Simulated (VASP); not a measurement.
# SrHfN2 (R-3m) in VASP: G0W0 quasiparticle levels with LDA

Aim: the G0W0 quasiparticle levels of SrHfN2 with LDA.

Program: VASP 6.6.1. These are calculated values, not measurements. Logs are shortened: lines on timing, memory, paths and dates and some standing lists are left out, and cuts for length are marked.

### Step 1. The cell of the first run

Symmetry: R-3m, No. 166, trigonal system. The conventional cell has a = 3.341 Å, b = 3.341 Å, c = 17.711 Å, α = 90.00°, β = 90.00°, γ = 120.00°. Within 3.6 Å of Sr (site symmetry -3m) lie 6 N at 2.63 Å and 6 Sr at 3.34 Å and 6 Hf at 3.53 Å. Within 3.0 Å of Hf (site symmetry -3m) lie 6 N at 2.26 Å. Within 3.1 Å of N (site symmetry 3m) lie 3 Hf at 2.26 Å and 3 Sr at 2.63 Å and 3 N at 3.03 Å.

### Step 2. G0W0 quasiparticle levels, LDA

Contents of POSCAR:

```
SrHfN2
1.0
    1.6705994468      0.9645210403      5.9037523891
   -1.6705994468      0.9645210403      5.9037523891
    0.0000000000     -1.9290420806      5.9037523891
Sr Hf N
1 1 2
Direct
    0.0000000000      0.0000000000      0.0000000000
    0.5000000000      0.5000000000      0.5000000000
    0.2328027269      0.2328027269      0.2328027269
    0.7671972731      0.7671972731      0.7671972731
```

Contents of INCAR.step1:

```
PREC     = Accurate       # precision mode
ENCUT    = 500            # plane-wave cutoff, eV
EDIFF    = 1E-8           # SCF threshold, eV
ISMEAR   = 0              # smearing method
SIGMA    = 0.01           # smearing width, eV
LREAL    = F              # projectors in reciprocal space
LASPH    = T              # aspherical terms in the spheres
NELM     = 60             # most SCF steps
ALGO     = Normal         # electronic algorithm
LWAVE    = T              # write WAVECAR
LCHARG   = F              # write CHGCAR
```

Contents of INCAR.step2:

```
PREC     = Accurate       # precision mode
ENCUT    = 500            # plane-wave cutoff, eV
EDIFF    = 1E-8           # SCF threshold, eV
ISMEAR   = 0              # smearing method
SIGMA    = 0.01           # smearing width, eV
LREAL    = F              # projectors in reciprocal space
LASPH    = T              # aspherical terms in the spheres
NELM     = 1              # most SCF steps
ALGO     = Exact          # electronic algorithm
LWAVE    = T              # write WAVECAR
LCHARG   = F              # write CHGCAR
NBANDS   = 230            # bands
LOPTICS  = T              # frequency-dependent dielectric function
ISTART   = 1
```

Contents of INCAR.step3:

```
PREC     = Accurate       # precision mode
ENCUT    = 500            # plane-wave cutoff, eV
EDIFF    = 1E-8           # SCF threshold, eV
ISMEAR   = 0              # smearing method
SIGMA    = 0.01           # smearing width, eV
LREAL    = F              # projectors in reciprocal space
LASPH    = T              # aspherical terms in the spheres
ALGO     = EVGW0          # electronic algorithm
LWAVE    = F              # write WAVECAR
LCHARG   = F              # write CHGCAR
NELMGW   = 1            
NBANDS   = 230            # bands
ENCUTGW  = 140.0          # cutoff of the response function
NOMEGA   = 96             # frequency points
PRECFOCK = Fast         
ISTART   = 1            
NBANDSGW = 24           
OMEGAMAX = 20
```

Contents of KPOINTS:

```
Automatic mesh
0
Gamma
  4 4 4
```

Potentials or basis: VASP PAW LDA potentials, release 64 (Sr_sv_GW, Hf_sv_GW, N_GW).

Started as:

```
cat potpaw_LDA.64/Sr_sv_GW/POTCAR potpaw_LDA.64/Hf_sv_GW/POTCAR potpaw_LDA.64/N_GW/POTCAR > POTCAR
cp INCAR.step1 INCAR
mpirun -np 1 vasp_std > vasp.out
cp INCAR.step2 INCAR
mpirun -np 1 vasp_std > vasp.out
cp INCAR.step3 INCAR
mpirun -np 1 vasp_std > vasp.out
```

OUTCAR:

```text
PREC = Accurate
   ENCUT = 500
   EDIFF = 1E-8
   ISMEAR = 0
   LREAL = F
   LASPH = T
   NELMGW = 1
   ENCUTGW = 140.0
   PRECFOCK = Fast
   ISTART = 1

 ion  position               nearest neighbor table
   1  0.000  0.000  0.000-   4 2.63   3 2.63   4 2.63   4 2.63   3 2.63   3 2.63
   2  0.500  0.500  0.500-   3 2.26   4 2.26   3 2.26   3 2.26   4 2.26   4 2.26
   3  0.233  0.233  0.233-   2 2.26   2 2.26   2 2.26   1 2.63   1 2.63   1 2.63
   4  0.767  0.767  0.767-   2 2.26   2 2.26   2 2.26   1 2.63   1 2.63   1 2.63

  LATTYP: Found a trigonal (rhomboedric) cell.
 ALAT       =     6.2109174540
 COS(alpha) =     0.8553017937

  Lattice vectors:

 A1 = (   1.6705994468,   0.9645210403,   5.9037523891)
 A2 = (  -1.6705994468,   0.9645210403,   5.9037523891)
 A3 = (   0.0000000000,  -1.9290420806,   5.9037523891)

Analysis of symmetry for initial positions (statically):
=====================================================================
 Subroutine PRICEL returns:
 Original cell was already a primitive cell.

 Routine SETGRP: Setting up the symmetry group for a
 trigonal (rhombohedral) supercell.

 Subroutine GETGRP returns: Found 12 space group operations
 (whereof 12 operations were pure point group operations)
 out of a pool of 12 trial point group operations.

The static configuration has the point symmetry D_3d.

Analysis of symmetry for dynamics (positions and initial velocities):
=====================================================================
 Subroutine PRICEL returns:
 Original cell was already a primitive cell.

 Routine SETGRP: Setting up the symmetry group for a
 trigonal (rhombohedral) supercell.

 Subroutine GETGRP returns: Found 12 space group operations
 (whereof 12 operations were pure point group operations)
 out of a pool of 12 trial point group operations.

The dynamic configuration has the point symmetry D_3d.

 Subroutine INISYM returns: Found 12 space group operations
 (whereof 12 operations are pure point group operations),
 and found     1 'primitive' translations

----------------------------------------------------------------------------------------

                                     Primitive cell

  volume of cell :      57.0773

  direct lattice vectors                    reciprocal lattice vectors
     1.670599447  0.964521040  5.903752389     0.299293766  0.172797336  0.056461266
    -1.670599447  0.964521040  5.903752389    -0.299293766  0.172797336  0.056461266
     0.000000000 -1.929042081  5.903752389     0.000000000 -0.345594673  0.056461266

  length of vectors
     6.210917454  6.210917454  6.210917454     0.350176459  0.350176459  0.350176459

  position of ions in fractional coordinates (direct lattice)
     0.000000000  0.000000000  0.000000000
     0.500000000  0.500000000  0.500000000
     0.232802727  0.232802727  0.232802727
     0.767197273  0.767197273  0.767197273

  ion indices of the primitive-cell ions
   primitive index   ion index
                 1           1
                 2           2
                 3           3
                 4           4

----------------------------------------------------------------------------------------

 KPOINTS: Automatic mesh

Automatic generation of k-mesh.
 Grid dimensions read from file:
 generate k-points for:    4    4    4

 Generating k-lattice:

  Cartesian coordinates                     Fractional coordinates (reciprocal lattice)
     0.074823442  0.043199334  0.014115316     0.250000000  0.000000000  0.000000000
    -0.074823442  0.043199334  0.014115316     0.000000000  0.250000000  0.000000000
     0.000000000 -0.086398668  0.014115316     0.000000000  0.000000000  0.250000000

  Length of vectors
     0.087544115  0.087544115  0.087544115

  Shift w.r.t. Gamma in fractional coordinates (k-lattice)
     0.000000000  0.000000000  0.000000000

 Subroutine IBZKPT returns following result:
 ===========================================

 Found     13 irreducible k-points:

 Following reciprocal coordinates:
            Coordinates               Weight
  0.000000  0.000000  0.000000      1.000000
  0.250000  0.000000  0.000000      6.000000
  0.500000  0.000000  0.000000      3.000000
  0.250000  0.250000  0.000000      6.000000
  0.500000  0.250000 -0.000000     12.000000
 -0.250000  0.250000  0.000000      6.000000
  0.500000  0.500000  0.000000      3.000000
  0.250000  0.250000  0.250000      2.000000
  0.500000  0.250000  0.250000      6.000000
 -0.250000  0.250000  0.250000      6.000000
  0.500000  0.500000  0.250000      6.000000
 -0.250000  0.500000  0.250000      6.000000
  0.500000  0.500000  0.500000      1.000000
   k-points           NKPTS =     13   k-points in BZ     NKDIM =     64   number of bands    NBANDS=    230
   number of dos      NEDOS =    301   number of ions     NIONS =      4
   total plane-waves  NPLWV = 110592
   dimension x,y,z NGX =    48 NGY =   48 NGZ =   48
   dimension x,y,z NGXF=    96 NGYF=   96 NGZF=   96
   ions per type =               1   1   2
   NGX,Y,Z   is equivalent  to a cutoff of  12.85, 12.85, 12.85 a.u.
   NGXF,Y,Z  is equivalent  to a cutoff of  25.70, 25.70, 25.70 a.u.
 SYSTEM =  unknown system
   PREC   = accura    normal or accurate (medium, high low for compatibility)
   ISTART =      1    job   : 0-new  1-cont  2-samecut
   ICHARG =      0    charge: 1-file 2-atom 10-const
   ISPIN  =      1    spin polarized calculation?
   LNONCOLLINEAR =      F non collinear calculations
   LSORBIT =      F    spin-orbit coupling
   LASPH  =      T    aspherical Exc in radial PAW
   ENCUT  =  500.0 eV  36.75 Ry    6.06 a.u.  11.32 11.32 11.32*2*pi/ulx,y,z
   NELM   =     60;   NELMIN=  2; NELMDL=  0     # of ELM steps
   EDIFF  = 0.1E-07   stopping-criterion for ELM
   LREAL  =      F    real-space projection
   EDIFFG = 0.1E-06   stopping-criterion for IOM
   NSW    =      0    number of steps for IOM
   IBRION =     -1    ionic relax: 0-MD 1-quasi-New 2-CG
   NFREE  =      0    steps in history (QN), initial steepest desc. (CG)
   ISIF   =      0    stress and relaxation
   ISYM   =      3    0-nonsym 1-usesym 2-fastsym
   POTIM  = 0.5000    time-step for ionic-motion
   TEBEG  =    0.0;   TEEND  =   0.0 temperature during run
   PSTRESS=    0.0 pullay stress
   NELECT =      32.0000    total number of electrons
   NUPDOWN=      -1.0000    fix difference up-down
   EMIN   =  10.00;   EMAX   =-10.00  energy-range for DOS
   EFERMI =   0.00;   METHOD = LEGACY
   ISMEAR =     0;   SIGMA  =   0.01  broadening in eV -4-tet -1-fermi 0-gaus
   EFERMI_NEDOS =   21; number of points for ismear=-14 and -15
   IALGO  =     38    algorithm
   IMIX   =      4    mixing-type and parameters
     AMIX     =   0.40;   BMIX     =  1.00
     AMIX_MAG =   1.60;   BMIX_MAG =  1.00
  volume/ion in A,a.u.               =      14.27        96.29
  Fermi-wavevector in a.u.,A,eV,Ry     =   1.349906  2.550953 24.793183  1.822248
  Thomas-Fermi vector in A             =   2.477455
   LORBIT       =      0    0 simple, 1 ext, 2 COOP (PROOUT), +10 PAW based schemes
   GGA     = CA    functional components
   LHFCALC =     T    Hartree Fock is set to
   PRECFOCK=fast      Normal, Fast or Accurate (Low or Medium for compatibility)
   ENCUT4O =  -1.0   cutoff for four orbital integrals eV
   NKREDX  =     1    reduce k-point grid by
   NKREDY  =     1    reduce k-point grid by
   NKREDZ  =     1    reduce k-point grid by
   AEXX    =    1.0000 exact exchange contribution
   HFSCREEN=    0.0000 screening length (either q_TF or 0.3 A-1)
   HFSCREENC=   0.0000 screening length for correlation (either q_TF or 0.3 A-1)
   ENCUTFOCK=  -1.0 apply spherical cutoff to Coloumb kernel
   IVDW    =     0    specifies the selected vdW correction
   LEPSILON=     F    determine dielectric tensor
   LRPA    =     F    only Hartree local field effects (RPA)
   LRPAFORCE           =     F    calculate RPA forces
   ENCUTGW             = 140.0    cutoff for response function in eV
   ENCUTGWSOFT         = 112.0    soft cutoff for Coulomb kernel in GW response function in eV
   ENCUTLF             =  -1.0    cutoff for local field effects
   NELMGW              =     1    number of iterations in solving QP/BSE equation
   NELMHF              =     1    number of iterations in the inner HF iteration
   NKREDLFX            =     1    NKREDLFY  =   1   NKREDLFZ  =   1
 non-spin polarized calculation
 Gauss-broadening in eV      SIGMA  =   0.01
  energy-cutoff  :      500.00
  volume of cell :       57.08
 maximum number of plane-waves:      1466
 NGX is ok and might be reduce to    48
  NGX = 24; NGY = 24; NGZ = 24
   NGX = 23   NGY = 23   NGZ = 23
 maximum number of plane-waves:       221

 QP shifts <psi_nk| G(iteration)W_0 |psi_nk>: iteration 1
 for sc-GW calculations column KS-energies equals QP-energies in previous step
 and V_xc(KS)=  KS-energies - (<T + V_ion + V_H > + <T+V_H+V_ion>^1  + <V_x>^1)

 k-point   1 :       0.0000    0.0000    0.0000
  band No.  KS-energies  QP-energies   sigma(KS)   V_xc(KS)     V^pw_x(r,r')   Z            occupation Imag(sigma)

      1     -54.1555     -54.4695     -21.0389     -20.4653     -35.0304       0.5474       2.0000       1.3238
      2     -26.9968     -27.8255     -18.7107     -17.3560     -28.9240       0.6117       2.0000       0.9797
      3     -23.1607     -24.4349     -21.1291     -19.2143     -27.9614       0.6655       2.0000       0.4279
      4     -22.8071     -24.1863     -21.4665     -19.4627     -28.0528       0.6883       2.0000       0.3512
      5     -22.8071     -24.1863     -21.4665     -19.4627     -28.0528       0.6883       2.0000       0.3512
      6      -9.6242     -10.8087     -17.8885     -16.1876     -23.3126       0.6964       2.0000       0.4637
[... 16 lines left out ...]
     23      13.0071      13.8584     -13.4881     -14.6511      -8.0141       0.7319       0.0000      -0.1649
     24      13.6561      14.0282     -10.4222     -10.9065      -5.3213       0.7683       0.0000      -0.2305

 k-point   2 :       0.2500    0.0000    0.0000
  band No.  KS-energies  QP-energies   sigma(KS)   V_xc(KS)     V^pw_x(r,r')   Z            occupation Imag(sigma)

      1     -54.1443     -54.4624     -21.0525     -20.4728     -35.0307       0.5489       2.0000       1.3209
      2     -26.8876     -27.7274     -18.8029     -17.4315     -28.9687       0.6124       2.0000       0.9643
      3     -23.1122     -24.4055     -21.1940     -19.2549     -27.9678       0.6670       2.0000       0.4087
      4     -23.0501     -24.4096     -21.2784     -19.2802     -28.0430       0.6804       2.0000       0.4571
      5     -22.8597     -24.2394     -21.4364     -19.4256     -28.0530       0.6861       2.0000       0.3756
      6      -9.5283     -10.7655     -18.0516     -16.3041     -23.0641       0.7080       2.0000       0.3560
[... 16 lines left out ...]
     23      13.5013      14.4408     -12.8115     -14.0559      -7.7410       0.7549       0.0000      -0.1377
     24      14.0303      14.9958     -11.9679     -13.2534      -6.5359       0.7510       0.0000      -0.1991

 k-point   3 :       0.5000    0.0000    0.0000
  band No.  KS-energies  QP-energies   sigma(KS)   V_xc(KS)     V^pw_x(r,r')   Z            occupation Imag(sigma)

      1     -54.1330     -54.4549     -21.0657     -20.4804     -35.0309       0.5500       2.0000       1.3181
      2     -26.7746     -27.6253     -18.8989     -17.5126     -29.0179       0.6136       2.0000       0.9502
      3     -23.2846     -24.6151     -21.0927     -19.1151     -28.0412       0.6728       2.0000       0.5475
      4     -23.0595     -24.3865     -21.2665     -19.2985     -27.9703       0.6743       2.0000       0.3861
      5     -22.9116     -24.2886     -21.4048     -19.3896     -28.0517       0.6833       2.0000       0.3975
      6     -10.2913     -11.4833     -17.5269     -15.8179     -22.7892       0.6975       2.0000       0.4189
[... 246 lines left out ...]
      1     -54.1330     -54.4543     -21.0658     -20.4805     -35.0309       0.5490       2.0000       1.3179
      2     -26.7744     -27.6266     -18.9000     -17.5126     -29.0180       0.6142       2.0000       0.9483
      3     -23.1948     -24.5383     -21.1708     -19.1772     -28.0430       0.6739       2.0000       0.5157
      4     -23.0626     -24.3837     -21.2601     -19.2962     -27.9727       0.6727       2.0000       0.3888
      5     -23.0063     -24.3778     -21.3293     -19.3174     -28.0457       0.6817       2.0000       0.4400
      6      -9.9574     -11.1912     -17.8023     -16.0493     -22.8528       0.7039       2.0000       0.3628
[... 16 lines left out ...]
     23      14.8455      15.8556     -12.8762     -14.2323      -7.3190       0.7448       0.0000      -0.2132
     24      15.0369      16.0359     -14.1835     -15.5356      -8.8233       0.7389       0.0000      -0.1793

 k-point  13 :       0.5000    0.5000    0.5000
  band No.  KS-energies  QP-energies   sigma(KS)   V_xc(KS)     V^pw_x(r,r')   Z            occupation Imag(sigma)

      1     -54.1555     -54.4694     -21.0389     -20.4653     -35.0304       0.5472       2.0000       1.3239
      2     -27.0002     -27.8264     -18.7071     -17.3530     -28.9211       0.6102       2.0000       0.9812
      3     -23.1514     -24.4270     -21.1400     -19.2282     -27.9693       0.6672       2.0000       0.4224
      4     -22.8071     -24.1866     -21.4662     -19.4628     -28.0528       0.6886       2.0000       0.3512
      5     -22.8071     -24.1866     -21.4662     -19.4628     -28.0528       0.6886       2.0000       0.3512
      6      -9.8761     -10.9284     -17.4094     -15.8616     -23.4002       0.6799       2.0000       0.5949
[... 16 lines left out ...]
     23      12.8883      13.4615     -12.2314     -13.0031      -7.2581       0.7429       0.0000      -0.1665
     24      14.0827      14.7447     -13.7250     -14.6332      -8.2517       0.7289       0.0000      -0.1711
```

Run time: 32 min. Hardware: 1 thread of Intel Xeon Platinum 8488C (Sapphire Rapids), shared host; peak memory 0.94 GiB.

Results:

```
Quasiparticle gap                                   : 0.72 eV
Least direct quasiparticle gap                      : 1.33 eV
Band gap of the starting levels on the mesh         : 0.13 eV
Least direct gap of the starting levels on the mesh : 0.71 eV
```

Caveat: the k points lie up to 0.55 Å⁻¹ apart; screening cutoff and mesh are small and nothing is extrapolated, so the quasiparticle values aren't converged; spin-orbit coupling is left out, which moves the levels of the heavy elements.

Checking the settings:

The output of the VASP run above holds a warning:

```
Automatic setting of frequency mesh for GW failed. Frequency mesh
properly not suitable for determining QP energies. Consider
increasing number of kpoints.
```

The frequency grid, with NOMEGA = 96 and OMEGAMAX = 20, is too coarse for a Kohn–Sham gap of 0.13 eV. The warning speaks of k-points, but it appears when OMEGAMAX/NOMEGA is more than about half the Kohn–Sham gap, and a denser frequency grid ends it on the same k mesh.

So the calculation was run again with this line in the INCAR, all else as before:

```
NOMEGA = 336
```

The warning no longer appears. A third run, with NOMEGA = 512, tests whether that is enough.

|  | first run | second run | third run |
| --- | --- | --- | --- |
| quasiparticle gap (eV) | 0.72 | 0.70 | 0.71 |
| least direct quasiparticle gap (eV) | 1.33 | 1.31 | 1.32 |

Here the coarse grid did little harm: the three values of the gap lie within 0.02 eV, and those of the direct gap within 0.02 eV. That could only be known by checking. The k mesh, the bands and the response cutoff are unchanged, so this says nothing about their convergence.

All runs used VASP 6.6.1, the later ones in a build with local bug fixes that don't change this comparison. The second took 39 min on one core of an Intel Xeon Platinum 8375C, on a shared host.
